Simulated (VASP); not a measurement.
# GW on SnSe2: a test of the settings, part 3 of 3

Aim: test the GW correction to the gap of SnSe2. The starting structure is a measured crystal structure from the Crystallography Open Database. Cell and atoms stay as given.

VASP 6.6.1.

Results so far: G0W0 (response cutoff 100 eV, 4×4×2 mesh) 1.31 eV; G0W0 (response cutoff 160 eV, 4×4×2 mesh) 1.35 eV; G0W0 (response cutoff 240 eV, 4×4×2 mesh) 1.37 eV; GW0 with iterated eigenvalues (response cutoff 160 eV, 4×4×2 mesh) 1.46 eV; G0W0 (response cutoff 100 eV, 5×5×3 mesh) 1.29 eV.

## 7. G0W0 (response cutoff 100 eV, 4×4×2 mesh, 7 empty bands)

Level of this step: G0W0 on LDA; plane waves and PAW (Sn_d_GW, Se_GW) (VASP).

It reads the orbitals and their derivatives (WAVECAR and WAVEDER) of a run with the empty bands, which follows a ground-state run; neither is shown.

INCAR reads:

```
SYSTEM = SnSe2
PREC = Accurate
ENCUT = 300
ISMEAR = 0
SIGMA = 0.01
LREAL = .FALSE.
GGA = CA
NBANDS = 20
ALGO = EVGW0
NELMGW = 1
ENCUTGW = 100
NOMEGA = 40
PRECFOCK = Fast
NBANDSGW = 20
LWAVE = .FALSE.
LCHARG = .FALSE.
```

POSCAR reads:

```
SnSe2
1.0
    3.8108000000      0.0000000000      0.0000000000
   -1.9054000000      3.3002496087      0.0000000000
    0.0000000000      0.0000000000      6.1410000000
Sn Se
1 2
Direct
    0.0000000000      0.0000000000      0.0000000000
    0.6666666667      0.3333333333      0.7508000000
    0.3333333333      0.6666666667      0.2492000000
```

KPOINTS reads:

```
Automatic mesh
0
Gamma
4 4 2
0 0 0
```

PAW data sets: Sn_d_GW and Se_GW (LDA family, release 64).

Command:

```bash
mpirun -np 4 vasp_std
```

Log:

```text
[banner, memory and clock lines left out]
running    4 mpi-ranks, on    1 nodes
[...]
[... a notice as in an earlier step ...]

 LDA part: xc-table for (Slater(with rela. corr.)+CA(PZ))
 , standard interpolation
 found WAVECAR, reading the header
 POSCAR, INCAR and KPOINTS ok, starting setup
[...]
reading WAVECAR
 the WAVECAR file was read successfully
 initial charge from wavefunction
 available memory per node:    192.99 GB, setting MAXMEM to    197617

 The Fermi energy was updated, please check that it is located mid-gap
 values below the HOMO (VB) or above the LUMO (CB) will cause erroneous energies
 E-fermi :   3.6515

 calculate exact exchange contribution
 the WAVEDER file was read successfully
 [... a notice as in an earlier step ...]

energies w=
    0.000    0.000    0.387    0.000    0.772    0.000    1.152    0.000
    1.526    0.000    1.892    0.000    2.251    0.000    2.601    0.000
    2.943    0.000    3.279    0.000    3.609    0.000    3.934    0.000
[...]
total number of BLAS operations         15.28 Gflops
NQ=   4    0.2500    0.2500    0.0000,
|.........|.........|.........|.........|.........|.........|.........|.........
 performed         95000 updates of chi_q(r,r)
 total number of BLAS operations         23.33 Gflops
NQ=   5    0.0000    0.0000    0.5000,
|.........|.........|.........|.........|.........|.........|.........|.........
 performed        107000 updates of chi_q(r,r)
 total number of BLAS operations         26.43 Gflops
NQ=   6    0.2500    0.0000    0.5000,
|.........|.........|.........|.........|.........|.........|.........|.........
 performed        138000 updates of chi_q(r,r)
 total number of BLAS operations         34.04 Gflops
NQ=   7    0.5000    0.0000    0.5000,
|.........|.........|.........|.........|.........|.........|.........|.........
 performed        159000 updates of chi_q(r,r)
 total number of BLAS operations         39.70 Gflops
NQ=   8    0.2500    0.2500    0.5000,
|.........|.........|.........|.........|.........|.........|.........|.........
 performed        190000 updates of chi_q(r,r)
 total number of BLAS operations         47.49 Gflops
 resolving degeneracies of screened two electron integrals

 calculate QP shifts <psi_nk| G(iteration)W_0 |psi_nk>: iteration 1
 entering main loop
```

Run time: 25 s. Hardware: 4 MPI ranks of Intel Xeon Platinum 8375C at 2.90GHz (Ice Lake), shared host; peak memory 0.59 GiB.

From OUTCAR (step 7):

```text
 QP shifts <psi_nk| G(iteration)W_0 |psi_nk>: iteration 1
 for sc-GW calculations column KS-energies equals QP-energies in previous step
 and V_xc(KS)=  KS-energies - (<T + V_ion + V_H > + <T+V_H+V_ion>^1  + <V_x>^1)
 k-point   1 :       0.0000    0.0000    0.0000
  band No.  KS-energies  QP-energies   sigma(KS)   V_xc(KS)     V^pw_x(r,r')   Z            occupation Imag(sigma)
    ...
     10       2.5788       3.3919     -11.3852     -12.4813     -14.6242       0.7418       2.0000       0.1740
     11       2.9096       3.7232     -11.3500     -12.4582     -14.4417       0.7342       2.0000       0.1717
     12       2.9096       3.7232     -11.3500     -12.4582     -14.4417       0.7342       2.0000       0.1717
     13       3.2716       4.1024     -11.4537     -12.5785     -14.7129       0.7386       2.0000       0.1611
     14       4.1604       6.0158      -9.3236     -11.7124      -7.6939       0.7767       0.0000      -0.0827
     15       6.0623       7.9428      -8.0833     -10.4597      -5.7875       0.7914       0.0000      -0.1303
     16       7.8038      10.0062      -8.6231     -11.4335      -6.2723       0.7836       0.0000      -0.1932
     17       7.8038      10.0062      -8.6231     -11.4335      -6.2723       0.7836       0.0000      -0.1932
    ...

[... 1 part as in an earlier step ...]

[... 2 further parts left out ...]
[key lines of the parts left out:]
E-fermi :   3.6515
```

G0W0 (response cutoff 100 eV, 4×4×2 mesh, 7 empty bands): the quasiparticle gap on this mesh is 1.555 eV, +0.796 eV from the LDA gap on the same points, with 20 bands.

## 8. All runs side by side

| run | LDA gap on the mesh (eV) | GW gap (eV) | correction (eV) | bands |
| --- | --- | --- | --- | --- |
| G0W0 (response cutoff 100 eV, 4×4×2 mesh) | 0.76 | 1.313 | 0.554 | 176 |
| G0W0 (response cutoff 160 eV, 4×4×2 mesh) | 0.76 | 1.353 | 0.594 | 356 |
| G0W0 (response cutoff 240 eV, 4×4×2 mesh) | 0.76 | 1.372 | 0.612 | 656 |
| GW0 with iterated eigenvalues (response cutoff 160 eV, 4×4×2 mesh) | 0.76 | 1.457 | 0.698 | 356 |
| G0W0 (response cutoff 100 eV, 5×5×3 mesh) | 0.664 | 1.288 | 0.624 | 176 |
| G0W0 (response cutoff 100 eV, 4×4×2 mesh, 7 empty bands) | 0.76 | 1.555 | 0.796 | 20 |

## 9. Outcome

* gap, G0W0 (response cutoff 100 eV, 4×4×2 mesh): 1.313 eV
* gap, G0W0 (response cutoff 160 eV, 4×4×2 mesh): 1.353 eV
* gap, G0W0 (response cutoff 240 eV, 4×4×2 mesh): 1.372 eV
* gap, GW0 with iterated eigenvalues (response cutoff 160 eV, 4×4×2 mesh): 1.457 eV
* gap, G0W0 (response cutoff 100 eV, 5×5×3 mesh): 1.288 eV
* gap, G0W0 (response cutoff 100 eV, 4×4×2 mesh, 7 empty bands): 1.555 eV

The correction to the LDA gap of SnSe2 is +0.554 eV at a response cutoff of 100 eV, +0.594 eV at a response cutoff of 160 eV, +0.612 eV at a response cutoff of 240 eV. The number of bands rises with the cutoff. On a 5×5×3 mesh in place of 4×4×2 the correction is +0.624 eV against +0.554 eV. The LDA gap lies between other k-points on the two meshes (0.0000 0.0000 0.0000 to 0.0000 0.4000 0.3333 against 0.0000 0.0000 0.0000 to 0.5000 0.0000 0.5000), so the two corrections belong to different transitions. Iterating the eigenvalues in G raises the gap by +0.104 eV. With 7 empty bands alone, a slip made on purpose, the correction is +0.796 eV against +0.554 eV. Errors of the two band edges can cancel in a gap, so a value close to the better runs would prove nothing. VASP warns in its log that the frequency grid doesn't suit these quasiparticle energies and asks for more k-points, so these gaps are no firm results. Spin-orbit coupling is left out, which with elements this heavy can change the gap by tenths of an eV or more. From a response cutoff of 160 to 240 eV the correction still moves by +0.018 eV, so cutoff and bands aren't shown to be converged. The LDA gap along the bands, from another run on this structure, is 0.590 eV. On the 4×4×2 mesh it is 0.760 eV, so this mesh misses the band edges. On the 5×5×3 mesh it is 0.664 eV, so this mesh misses the band edges. Further runs on this material are not shown.

## A fault in the set-up: too few frequencies

The main run discussed here is shown in an earlier part, not in this one.

One thing was left open. The log of the run of evGW0 on LDA for SnSe2 with 356 bands and a gap of 1.457 eV says:

```text
 -----------------------------------------------------------------------------
|                                                                             |
|           W    W    AA    RRRRR   N    N  II  N    N   GGGG   !!!           |
|           W    W   A  A   R    R  NN   N  II  NN   N  G    G  !!!           |
|           W    W  A    A  R    R  N N  N  II  N N  N  G       !!!           |
|           W WW W  AAAAAA  RRRRR   N  N N  II  N  N N  G  GGG   !            |
|           WW  WW  A    A  R   R   N   NN  II  N   NN  G    G                |
|           W    W  A    A  R    R  N    N  II  N    N   GGGG   !!!           |
|                                                                             |
|     Automatic setting of frequency mesh for GW failed. Frequency mesh       |
|     properly not suitable for determining QP energies. Consider             |
|     increasing number of kpoints.                                           |
|                                                                             |
 -----------------------------------------------------------------------------
```

The input set NOMEGA = 40 and nothing else about the grid, which reaches 188 eV with a spacing of 0.63 eV near 10 eV. Its first step, 0.39 eV, is too large beside a starting gap of 0.76 eV. The warning suggests more k points, but the grid itself can be refined on the same mesh. Unless CSHIFT is set, fewer frequencies also mean a wider broadening of the response, and a wide broadening shifts the quasiparticle levels.

The rerun takes more frequencies, sets the end of the grid's dense part (OMEGAMAX), and fixes CSHIFT so that grid and broadening can be tested one at a time. After a fresh ground state and empty bands, the GW step runs with these changes:

```diff
-NOMEGA = 40
+NOMEGA = 384
+MAXMEM = 1400
+OMEGAMAX = 30
+CSHIFT = 0.2
```

MAXMEM only caps each rank's memory. Started by `mpirun -np 4 vasp_std`, it gives these band edges in OUTCAR:

```text
 k-point   1 :       0.0000    0.0000    0.0000
  band No. old QP-enery  QP-energies   sigma(KS)   T+V_ion+V_H  V^pw_x(r,r')   Z            occupation Imag(sigma)
    ...
     13       2.8359       2.8326     -13.0188      15.8501     -14.7129       0.7195       2.0000       0.0282
    ...
 k-point   7 :       0.5000    0.0000    0.5000
  band No. old QP-enery  QP-energies   sigma(KS)   T+V_ion+V_H  V^pw_x(r,r')   Z            occupation Imag(sigma)
    ...
     14       4.2511       4.2503     -11.3517      15.6018      -8.0403       0.7454       0.0000      -0.0566
```

One finer run alone wouldn't show convergence, so it is part of a series:

| run | NOMEGA | OMEGAMAX (eV) | CSHIFT (eV) | spacing near 10 eV (eV) | grid warning | gap (eV) | wall time |
| --- | --- | --- | --- | --- | --- | --- | --- |
| first run | 40 | default | default | 0.63 | yes | 1.457 | 17 min |
| the same again | 40 | default | default | 0.63 | yes | 1.457 | 8.8 min |
| test | 192 | 30 | 0.4 | 0.29 | no | 1.452 | 13 min |
| test | 192 | 30 | 0.2 | 0.29 | no | 1.416 | 13 min |
| rerun | 384 | 30 | 0.2 | 0.15 | no | 1.418 | 16 min |
| test | 384 | 30 | 0.1 | 0.15 | no | 1.408 | 17 min |

Doubling the grid from 192 to 384 points moves the gap by 2 meV, and the warning is gone. Halving the broadening from 0.4 to 0.2 eV moves it by 36 meV, and halving it again by 9 meV. So the frequency integration is now good to about 0.03 eV. Differences are taken before rounding. The first run was on 4 MPI ranks of Intel Xeon Platinum 8375C at 2.90GHz (Ice Lake), shared host. The new runs used another build of VASP 6.6.1, on 4 MPI ranks of AMD EPYC (Zen 3) in a virtual machine, shared host.

Each of these GW runs was repeated in this way:

| run | first gap (eV) | rerun (eV) | change (eV) | direct gap (eV) | NOMEGA | last doubling (eV) | wall time, on various hosts |
| --- | --- | --- | --- | --- | --- | --- | --- |
| G0W0 on LDA, 20 bands, ENCUTGW 100 eV, 4×4×2 mesh (step 7) | 1.555 | 1.488 | -0.068 | 1.913 → 1.840 | 40 → 384 | +0.010 | 25 s (4 ranks) → 47 s (5 ranks) |
| G0W0 on LDA, 176 bands, ENCUTGW 100 eV, 4×4×2 mesh | 1.313 | 1.279 | -0.034 | 1.620 → 1.582 | 40 → 384 | +0.001 | 88 s (4 ranks) → 56 s (8 ranks) |
| G0W0 on LDA, 356 bands, ENCUTGW 160 eV, 4×4×2 mesh | 1.353 | 1.316 | -0.037 | 1.644 → 1.604 | 40 → 384 | -0.001 | 4.9 min (4 ranks) → 4.6 min (4 ranks) |
| evGW0 on LDA, 356 bands, ENCUTGW 160 eV, 4×4×2 mesh | 1.457 | 1.418 | -0.040 | 1.773 → 1.732 | 40 → 384 | +0.002 | 17 min (4 ranks) → 16 min (4 ranks) |
| G0W0 on LDA, 656 bands, ENCUTGW 240 eV, 4×4×2 mesh | 1.372 | 1.340 | -0.032 | 1.647 → 1.614 | 40 → 384 | +0.003 | 12 min (4 ranks) → 9.2 min (16 ranks) |
| G0W0 on LDA, 176 bands, ENCUTGW 100 eV, 5×5×3 mesh | 1.288 | 1.271 | -0.017 | 1.660 → 1.636 | 40 → 384 | +0.001 | 5.7 min (4 ranks) → 2.6 min (8 ranks) |

The coarse grids put every gap too high, by 0.02 to 0.07 eV. The reruns' values replace them. The error isn't the same in every run: differences between these gaps change by up to 0.05 eV, so comparisons between the runs should be read from the reruns too. Anything else that rests on VASP's first quasiparticle levels still carries the first grid's error. The reruns keep the bands, response cutoff and k mesh of the first, so they say nothing about convergence in those.

[Lines on the potential files, build, host, timing and source positions are cut from VASP's logs without a mark.]

[Logs are printed without paths, hosts, clocks, repeated set-up lines and the standing remarks that a program may print on its own settings, such as how far it seeks lower states.]

[Hosts, paths, dates, database ids (printed as entryN), source tags and the programs' standing remarks are cut or masked in the printed files.]
